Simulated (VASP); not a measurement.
Crystal: SiB4N.

```
Si B N
1.0
     0.00000    3.04556    3.04556
     3.04556    0.00000    3.04556
     3.04556    3.04556    0.00000
Si B N
1 4 1
Direct
  0.00000 0.00000 0.00000
  0.87497 0.37501 0.37501
  0.37501 0.37501 0.37501
  0.37501 0.87497 0.37501
  0.37501 0.37501 0.87497
  0.75000 0.75000 0.75000
```

The cell was built from a structure type or drawn by symmetry, and may not be a known phase.

```yaml
Program: VASP 6.6.1
Task: relaxation of cell and atoms
Functional: PBE
Potentials_or_basis: VASP PAW PBE potentials, release 64 (Si, B, N)
Cutoff: 600 eV
k_mesh: 6 × 6 × 6
Occupations: gaussian, width 0.1 eV
Spin: no spin polarisation
```

At the start: pressure -28.6 GPa; volume 9.42 Å³/atom.

Where does the relaxation end?

Over 3 steps the energy falls by 245.5 meV/atom and the volume is 7.26 Å³/atom (-22.9 %); space group F-43m (No. 216, to 0.1 Å) before and after.

Step by step:
| step | energy change (eV) | largest force (eV/Å) | pressure (GPa) | volume (Å³) |
| --- | --- | --- | --- | --- |
| 1 | 0.0000 | 0.2246 | -28.55 | 56.50 |
| 2 | -1.4717 | 0.0196 | -1.30 | 43.86 |
| 3 | -1.4729 | 0.0312 | -0.10 | 43.58 |

Final structure:
```cif
data_structure
_symmetry_space_group_name_H-M 'P 1'
_symmetry_Int_Tables_number 1
_cell_length_a 3.9501
_cell_length_b 3.9501
_cell_length_c 3.9501
_cell_angle_alpha 60.000
_cell_angle_beta 60.000
_cell_angle_gamma 60.000
_cell_volume 43.58
loop_
_atom_site_label
_atom_site_type_symbol
_atom_site_fract_x
_atom_site_fract_y
_atom_site_fract_z
_atom_site_occupancy
Si1 Si 0.00000 0.00000 0.00000 1
B1 B 0.87181 0.37606 0.37606 1
B2 B 0.37606 0.37606 0.37606 1
B3 B 0.37606 0.87181 0.37606 1
B4 B 0.37606 0.37606 0.87181 1
N1 N 0.75000 0.75000 0.75000 1
```

Caveat: the volume moved by over 15 % at a fixed basis, so the end points are rough; the highest band isn't always empty, so the run may have too few bands.

Timing: the PBE cell relaxation behind this (6 atoms in its input) needed 44 s of wall time on one MPI rank of Intel Xeon Platinum 8488C (Sapphire Rapids). The command was `mpirun -np 1 vasp_std > vasp.out`. The host was shared with other jobs, which can slow a run.

Refining the calculation:

There is a warning in the output of the VASP run above:

```
Your highest band is occupied at some k-points! Unless you are
performing a calculation for an insulator or semiconductor, without
unoccupied bands, you have included TOO FEW BANDS!! Please increase
the parameter NBANDS in file INCAR to ensure that the highest band
is unoccupied at all k-points. It is always recommended to include
a few unoccupied bands to accelerate the convergence of
molecular-dynamics runs (even for insulators or semiconductors),
since the presence of unoccupied bands improves wavefunction
prediction and helps to suppress 'band-crossings'.
```

With 14 bands the highest one wasn't always empty. A run without an empty band can't tell whether further states should be occupied, and if they should, its results are off.

So the calculation was run again with this line in the INCAR, all else as before:

```
NBANDS = 20
```

The warning no longer appears.

|  | first run | second run |
| --- | --- | --- |
| relaxed volume per atom (Å³) | 7.26 | 7.27 |
| relaxed length of the first cell vector (Å) | 3.950 | 3.950 |

Here the values hardly move, which could only be known by checking. The table's cell vectors are those of the input file, which needn't be the axes named or drawn above.

Both runs used VASP 6.6.1, the later one in a build with local bug fixes. The second took 47 s on one core of an Intel Xeon Platinum 8375C, on a shared host.
